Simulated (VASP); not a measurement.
# Cs2AgBiBr6: formation energy of a vacancy on the Ag site

Wanted: what a vacancy on the Ag site costs in Cs2AgBiBr6 and how the lattice relaxes round it. The start is a cell from a database of measured crystal structures.

Method: PBE; plane waves and PAW (Bi, Cs_sv, Ag, Br), in the first sound run; inputs show where later runs differ, in VASP 6.6.1.

**Measured values to reproduce.**

For Cs2AgBiBr6, cubic double perovskite (literature cell matched by ground crystals grown in Ag excess), “Highly ordered lead-free double perovskite halides by design” (2020, arxiv:2006.15818) quotes earlier work: lattice constant a (cubic cell parameter of the reference phase matched by the powder …) 11.25 Å [literature cell parameter of the cited reference phase that the powder pattern matched …]; band gap (indirect gap from Tauc plot of optical absorption, Ag:Bi = 1.20:1 in …) 2.1 eV at 300 K [Tauc extrapolation of indirect absorption edge; crystal grown with Ag excess; measurement …].

This is a report of a sequence of runs, with most program output left out.

### Step 1. The host crystal

It takes space group Fm-3m (No. 225, cubic). The conventional cell has a = 11.232 Å, b = 11.232 Å, c = 11.232 Å, α = 90.00°, β = 90.00°, γ = 90.00°. Bi has 6 Br at 2.81 Å nearest. Cs has 12 Br at 3.97 Å nearest. Nearest to Ag lie 6 Br at 2.80 Å. Br has 1 Ag at 2.80 Å and 1 Bi at 2.81 Å and 4 Cs at 3.97 Å nearest. Farther neighbours and most contacts between anions are not listed.

As a file:

```cif
data_structure
_symmetry_space_group_name_H-M 'Fm-3m'
_symmetry_Int_Tables_number 225
_cell_length_a 11.2322
_cell_length_b 11.2322
_cell_length_c 11.2322
_cell_angle_alpha 90.000
_cell_angle_beta 90.000
_cell_angle_gamma 90.000
_cell_volume 1417.08
loop_
_atom_site_label
_atom_site_type_symbol
_atom_site_symmetry_multiplicity
_atom_site_Wyckoff_symbol
_atom_site_fract_x
_atom_site_fract_y
_atom_site_fract_z
_atom_site_occupancy
Bi1 Bi 4 a 0.00000 0.00000 0.00000 1
Cs1 Cs 8 c 0.25000 0.25000 0.75000 1
Ag1 Ag 4 b 0.50000 0.00000 0.00000 1
Br1 Br 24 e 0.00000 0.00000 0.74945 1
```

### Step 2. The host at zero pressure

The later steps need the crystal at this functional's own lattice; a raised cutoff keeps the stress reliable while the cell changes.

INCAR

```
SYSTEM = Cs2AgBiBr6
PREC = Normal
ENCUT = 350
EDIFF = 1E-05
NELM = 120
ISMEAR = 0
SIGMA = 0.05
LREAL = Auto
ALGO = Fast
GGA = PE
NBANDS = 48
LORBIT = 11
LWAVE = .FALSE.
LCHARG = .FALSE.
KPAR = 2
NCORE = 2
IBRION = 2
NSW = 40
ISIF = 3
EDIFFG = -0.03
POTIM = 0.4
```

POSCAR

```
Cs2AgBiBr6
1.0
    0.0000000000      5.6161000000      5.6161000000
    5.6161000000      0.0000000000      5.6161000000
    5.6161000000      5.6161000000      0.0000000000
Bi Cs Ag Br
1 2 1 6
Direct
    0.0000000000      0.0000000000      0.0000000000
    0.7500000000      0.7500000000      0.7500000000
    0.2500000000      0.2500000000      0.2500000000
    0.5000000000      0.5000000000      0.5000000000
    0.7494500000      0.7494500000      0.2505500000
    0.2505500000      0.2505500000      0.7494500000
    0.7494500000      0.2505500000      0.2505500000
    0.7494500000      0.2505500000      0.7494500000
    0.2505500000      0.7494500000      0.7494500000
    0.2505500000      0.7494500000      0.2505500000
```

KPOINTS

```
Automatic mesh
0
Gamma
3 3 3
0 0 0
```

Potentials, in the order of the species: Bi, Cs_sv, Ag and Br (PBE family, release 64).

Launch:

```bash
$ mpirun -np 4 vasp_std
```

It took 15 s on 4 MPI ranks of Intel Xeon 6975P-C (Granite Rapids), shared host; peak memory 0.77 GiB; 56 s of CPU time.

The gap is read on the k-mesh alone, so it is an upper bound where the band edges lie off the mesh. The data set Bi keeps the semicore shell frozen, which is cheaper and a little less accurate. The run keeps the 48 symmetry operations of its start, so it cannot find a distortion of lower symmetry.

Step by step:

```
step  energy less that of the first step (eV)  largest force (eV/Å)  pressure (GPa)  volume (Å³)
   1                                   0.0000                0.2677            1.76       354.27
   2                                  -0.1102                0.0543            0.33       370.44
   3                                  -0.1167                0.0034           -0.01       375.78
```

```
conventional cell, symmetrised  before   after  change
                         a (Å)  11.232  11.455  +2.0 %
                         b (Å)  11.232  11.455  +2.0 %
                         c (Å)  11.232  11.455  +2.0 %
              volume (Å³/atom)   35.43   37.58  +6.1 %
```

The atoms that moved most (Å, as changes of fractional coordinates times the final cell):

```
atom      dx      dy      dz  length
 Br7   0.014   0.000   0.000   0.014
 Br6   0.000   0.000   0.014   0.014
Br10   0.000   0.014   0.000   0.014
 Br8   0.000  -0.014   0.000   0.014
 Br9  -0.014   0.000   0.000   0.014
 Br5   0.000   0.000  -0.014   0.014
```

The relaxed structure:

```xyz
10
Lattice="0.0000 5.7276 5.7276 5.7276 0.0000 5.7276 5.7276 5.7276 0.0000" Properties=species:S:1:pos:R:3 pbc="T T T"
Bi    0.0000    0.0000    0.0000
Cs    8.5913    8.5913    8.5913
Cs    2.8638    2.8638    2.8638
Ag    5.7276    5.7276    5.7276
Br    5.7276    5.7276    8.5711
Br    5.7276    5.7276    2.8840
Br    2.8840    5.7276    5.7276
Br    5.7276    8.5711    5.7276
Br    8.5711    5.7276    5.7276
Br    5.7276    2.8840    5.7276
```

This step gave:

```yaml
electronic_cycles: 29
electrons: 76
free_energy_toten: -29.59 eV
fermi_energy: 0.6371 eV
labelled_metallic_from_the_levels_on_this_mesh: no
gap_on_the_k_mesh: 1.889 eV
least_direct_gap_on_the_k_mesh: 2.471 eV
```

The run ended after 3 ionic steps, 0.117 eV below its first step, once forces and stress met EDIFFG = -0.03.

### Step 3. Relax the host again, on a new basis

The volume changed by more than 5 %, so the plane waves of the start no longer fit; a second relaxation removes that error.

INCAR, as its differences from that of step 2:

```diff
@@ -17,3 +17,3 @@
 IBRION = 2
-NSW = 40
+NSW = 30
 ISIF = 3
```

POSCAR

```
Cs2AgBiBr6
1.0
    0.0000000000      5.7275585829      5.7275585829
    5.7275585829      0.0000000000      5.7275585829
    5.7275585829      5.7275585829      0.0000000000
Bi Cs Ag Br
1 2 1 6
Direct
    0.0000000000      0.0000000000      0.0000000000
    0.7500000000      0.7500000000      0.7500000000
    0.2500000000      0.2500000000      0.2500000000
    0.5000000000      0.5000000000      0.5000000000
    0.7482367508      0.7482367508      0.2517632492
    0.2517632492      0.2517632492      0.7482367508
    0.7482367508      0.2517632492      0.2517632492
    0.7482367508      0.2517632492      0.7482367508
    0.2517632492      0.7482367508      0.7482367508
    0.2517632492      0.7482367508      0.2517632492
```

KPOINTS is that of step 2.

Launch:

```bash
$ mpirun -np 4 vasp_std
```

Elapsed: 14 s, on 4 MPI ranks; peak memory 0.74 GiB.

Little changed from the start: no atom moved by 0.005 Å and no cell edge by 0.1 %.

Numbers from this step:

```yaml
electronic_cycles: 18
free_energy_toten: -29.61 eV
fermi_energy: 0.6245 eV
gap_on_the_k_mesh: 1.893 eV
least_direct_gap_on_the_k_mesh: 2.473 eV
```

The run ended after 2 ionic steps, 0.000 eV below its first step, once forces and stress met EDIFFG = -0.03.

### Step 4. The host's dielectric tensor, for the charge correction

Charged cells interact with their images through the host's screening, so the correction needs its dielectric constant.

INCAR

```
SYSTEM = Cs2AgBiBr6
PREC = Accurate
ENCUT = 300
EDIFF = 1E-08
NELM = 120
ISMEAR = 0
SIGMA = 0.05
LREAL = .FALSE.
ALGO = Normal
GGA = PE
NBANDS = 48
LWAVE = .FALSE.
LCHARG = .FALSE.
KPAR = 4
LEPSILON = .TRUE.
IBRION = 8
NSW = 1
```

POSCAR

```
Cs2AgBiBr6
1.0
    0.0000000000      5.7306998317      5.7306998317
    5.7306998317      0.0000000000      5.7306998317
    5.7306998317      5.7306998317      0.0000000000
Bi Cs Ag Br
1 2 1 6
Direct
    0.0000000000      0.0000000000      0.0000000000
    0.7500000000      0.7500000000      0.7500000000
    0.2500000000      0.2500000000      0.2500000000
    0.5000000000      0.5000000000      0.5000000000
    0.7483510898      0.7483510898      0.2516489102
    0.2516489102      0.2516489102      0.7483510898
    0.7483510898      0.2516489102      0.2516489102
    0.7483510898      0.2516489102      0.7483510898
    0.2516489102      0.7483510898      0.7483510898
    0.2516489102      0.7483510898      0.2516489102
```

KPOINTS

```
Automatic mesh
0
Gamma
4 4 4
0 0 0
```

Launch:

```bash
$ mpirun -np 4 vasp_std
```

Wall time 13 min (4 MPI ranks); peak memory 3.4 GiB; 52 min of CPU time.

Energies printed during the response cycles are not total energies of the cell. The dielectric response converges more slowly with the mesh than energies do, so tensor and charges may still move on a finer one.

Numbers from this step:

- pressure of the cell: 0.01425 GPa
- largest force of the cell: 0.02213 eV/Å
- Fermi energy: 0.9647 eV
- gap on the k-mesh: 1.310 eV
- least direct gap on the k-mesh: 2.365 eV

Electronic dielectric tensor with local fields:

```
4.96 0.00 0.00
0.00 4.96 0.00
0.00 0.00 4.96
```

Ionic part of the static dielectric tensor:

```
11.55  0.00  0.00
 0.00 11.55  0.00
 0.00  0.00 11.55
```

Born effective charge (e), principal values of the symmetric part by kind of site:

```csv
atom,atoms with these values,low,middle,high,mean
Bi1,1,4.77,4.77,4.77,4.77
Cs2,2,1.35,1.35,1.35,1.35
Ag4,1,1.92,1.92,1.92,1.92
Br5,6,-3.19,-0.75,-0.75,-1.56
```

In full for Bi1:

```
4.77 0.00 0.00
0.00 4.77 0.00
0.00 0.00 4.77
```

Infrared lines, with heights relative to the strongest:

```
position (cm⁻¹)  lines merged  squared mode dipole, relative
             30             6                            9.4
             39             3                            0.0
             49             3                             22
             64             3                            0.0
             87             3                            3.4
            119             2                            0.0
            129             3                            100
            162             1                            0.0
```

The electrons screen with a mean of 4.96 and the ions add 11.55; the sum enters the correction.

### Step 5. The perfect supercell

System of this step: Cs2AgBiBr6. Symmetry: Fm-3m, No. 225, cubic system. The conventional cell has a = 11.461 Å, b = 11.461 Å, c = 11.461 Å, α = 90.00°, β = 90.00°, γ = 90.00°. Nearest to Bi lie 6 Br at 2.88 Å. Cs has 12 Br at 4.05 Å nearest. Nearest to Ag lie 6 Br at 2.85 Å. Nearest to Br lie 1 Ag at 2.85 Å and 1 Bi at 2.88 Å and 4 Cs at 4.05 Å. Farther neighbours and most contacts between anions are not listed.

The same cell, mesh and cutoff without the defect give the energy to subtract and, in a gapped host, the band edges to count from, so that most errors cancel.

INCAR

```
SYSTEM = Cs2AgBiBr6
PREC = Normal
ENCUT = 300
EDIFF = 1E-05
NELM = 120
ISMEAR = 0
SIGMA = 0.05
LREAL = Auto
ALGO = Fast
GGA = PE
LORBIT = 11
LWAVE = .FALSE.
LCHARG = .FALSE.
NCORE = 4
```

POSCAR

```
Cs2AgBiBr6
1.0
   11.4613996634      0.0000000000      0.0000000000
    0.0000000000     11.4613996634      0.0000000000
    0.0000000000      0.0000000000     11.4613996634
Bi Cs Ag Br
4 8 4 24
Direct
    0.0000000000      0.0000000000      0.0000000000
    0.5000000000      0.5000000000      0.0000000000
    0.5000000000      0.0000000000      0.5000000000
    0.0000000000      0.5000000000      0.5000000000
    0.7500000000      0.7500000000      0.7500000000
    0.2500000000      0.2500000000      0.7500000000
    0.2500000000      0.7500000000      0.2500000000
    0.7500000000      0.2500000000      0.2500000000
    0.2500000000      0.2500000000      0.2500000000
    0.7500000000      0.7500000000      0.2500000000
    0.7500000000      0.2500000000      0.7500000000
    0.2500000000      0.7500000000      0.7500000000
    0.5000000000      0.5000000000      0.5000000000
    0.0000000000      0.0000000000      0.5000000000
    0.0000000000      0.5000000000      0.0000000000
    0.5000000000      0.0000000000      0.0000000000
    0.5000000000      0.5000000000      0.7483510898
    0.0000000000      0.0000000000      0.7483510898
    0.0000000000      0.5000000000      0.2483510898
    0.5000000000      0.0000000000      0.2483510898
    0.5000000000      0.5000000000      0.2516489102
    0.0000000000      0.0000000000      0.2516489102
    0.0000000000      0.5000000000      0.7516489102
    0.5000000000      0.0000000000      0.7516489102
    0.2516489102      0.5000000000      0.5000000000
    0.7516489102      0.0000000000      0.5000000000
    0.7516489102      0.5000000000      0.0000000000
    0.2516489102      0.0000000000      0.0000000000
    0.5000000000      0.7483510898      0.5000000000
    0.0000000000      0.2483510898      0.5000000000
    0.0000000000      0.7483510898      0.0000000000
    0.5000000000      0.2483510898      0.0000000000
    0.7483510898      0.5000000000      0.5000000000
    0.2483510898      0.0000000000      0.5000000000
    0.2483510898      0.5000000000      0.0000000000
    0.7483510898      0.0000000000      0.0000000000
    0.5000000000      0.2516489102      0.5000000000
    0.0000000000      0.7516489102      0.5000000000
    0.0000000000      0.2516489102      0.0000000000
    0.5000000000      0.7516489102      0.0000000000
```

KPOINTS

```
Automatic mesh
0
Gamma
1 1 1
0 0 0
```

Launch:

```bash
$ mpirun -np 4 vasp_gam
```

It took 16 s on 4 MPI ranks; peak memory 0.77 GiB; 61 s of CPU time.

A gap read on the k-mesh alone can miss the band edges.

This step gave:

```
electronic cycles   : 14
electrons           : 304
free energy (TOTEN) : -116.2723 eV
Fermi energy        : 1.113 eV
gap on the k-mesh   : 2.140 eV
```

Force (size) by element, in eV/Å:

```csv
element,atoms,mean,spread (r.m.s.),least,largest
Bi,4,0.000,0.000,0.000,0.000
Cs,8,0.000,0.000,0.000,0.000
Ag,4,0.000,0.000,0.000,0.000
Br,24,0.397,0.000,0.397,0.397
```

The atoms with the largest values:

| atom | x, y, z (Å) | force (eV/Å) |
| --- | --- | --- |
| Br32 | 5.73, 2.85, 0.00 | 0.000, 0.397, 0.000 |
| Br31 | 0.00, 8.58, 0.00 | 0.000, 0.397, 0.000 |
| Br30 | 0.00, 2.85, 5.73 | 0.000, 0.397, 0.000 |
| Br29 | 5.73, 8.58, 5.73 | 0.000, 0.397, 0.000 |
| Br28 | 2.88, 0.00, 0.00 | -0.397, 0.000, 0.000 |
| Br27 | 8.61, 5.73, 0.00 | -0.397, 0.000, 0.000 |
| Br26 | 8.61, 0.00, 5.73 | -0.397, 0.000, 0.000 |
| Br25 | 2.88, 5.73, 5.73 | -0.397, 0.000, 0.000 |

No direct gap is given, since this cell folds other wave vectors onto the zone centre.

At this mesh and cutoff the unrelaxed perfect cell keeps forces of up to 0.40 eV/Å, which the defect cells can relax away, so the formation energies come out somewhat too low.

The perfect cell has a gap of 2.14 eV on this mesh, with its valence-band top at 0.843 eV, and charged states follow.

### Step 6. Reference Ag

This step: PBE; plane waves and PAW (Ag) (VASP 6.6.1).

System of this step: Ag. The structure is cubic, space group Fm-3m (No. 225). The conventional cell has a = 4.090 Å, b = 4.090 Å, c = 4.090 Å, α = 90.00°, β = 90.00°, γ = 90.00°. Nearest to Ag lie 12 Ag at 2.89 Å.

The reference for Ag is its crystal, relaxed at the cutoff of the large cell.

INCAR

```
SYSTEM = Ag
PREC = Normal
ENCUT = 300
EDIFF = 1E-05
NELM = 120
ISMEAR = 1
SIGMA = 0.1
LREAL = Auto
ALGO = Fast
GGA = PE
NBANDS = 11
LORBIT = 11
LWAVE = .FALSE.
LCHARG = .FALSE.
KPAR = 4
IBRION = 2
NSW = 25
ISIF = 3
EDIFFG = -0.02
POTIM = 0.4
```

POSCAR

```
Ag
1.0
    0.0000000000      2.0450000000      2.0450000000
    2.0450000000      0.0000000000      2.0450000000
    2.0450000000      2.0450000000      0.0000000000
Ag
1
Direct
    0.0000000000      0.0000000000      0.0000000000
```

KPOINTS

```
Automatic mesh
0
Gamma
11 11 11
0 0 0
```

Potentials, in the order of the species: Ag (PBE family, release 64).

Launch:

```bash
$ mpirun -np 4 vasp_std
```

Wall time 2.2 s (4 MPI ranks); peak memory 0.4 GiB.

This run has no spin polarisation. Its electron count is odd, so without a moment it is a metal by construction. The k-mesh is coarse for a metal.

Step by step:

| step | energy less that of the first step (eV) | largest force (eV/Å) | pressure (GPa) | volume (Å³) |
| --- | --- | --- | --- | --- |
| 1 | 0.0000 | 0.0000 | 3.78 | 17.10 |
| 2 | -0.0076 | 0.0000 | -0.18 | 17.92 |
| 3 | -0.0077 | 0.0000 | -0.14 | 17.85 |

```
conventional cell, symmetrised  before  after  change
                         a (Å)   4.090  4.149  +1.4 %
                         b (Å)   4.090  4.149  +1.4 %
                         c (Å)   4.090  4.149  +1.4 %
              volume (Å³/atom)   17.10  17.85  +4.4 %
```

The relaxed structure:

```xyz
1
Lattice="0.0000 2.0743 2.0743 2.0743 0.0000 2.0743 2.0743 2.0743 0.0000" Properties=species:S:1:pos:R:3 pbc="T T T"
Ag    0.0000    0.0000    0.0000
```

This step gave:

| Property | Result |
| --- | --- |
| electronic cycles | 21 |
| electrons | 11 |
| free energy (TOTEN) | -2.727 eV |
| energy at zero smearing | -2.726 eV |
| Fermi energy | 8.097 eV |
| labelled metallic, from the levels on this mesh | yes |

The run ended after 3 ionic steps, 0.008 eV below its first step, once forces and stress met EDIFFG = -0.02.

Energy at zero smearing: -2.72639 eV.

(Continued in part 2 of 3.)

[Lines on the potential files, build, host, timing and source positions are cut from VASP's logs without a mark.]

[Logs are printed without paths, hosts, clocks, repeated set-up lines and the standing remarks that a program may print on its own settings, such as how far it seeks lower states.]

[Hosts, paths, dates, database ids (printed as entryN), source tags and the programs' standing remarks are cut or masked in the printed files.]

[In band tables of VASP the shares of atoms and orbitals are scaled to a sum of 1 inside the atoms' spheres.]

[Runs that stopped without an error message from VASP are left out.]
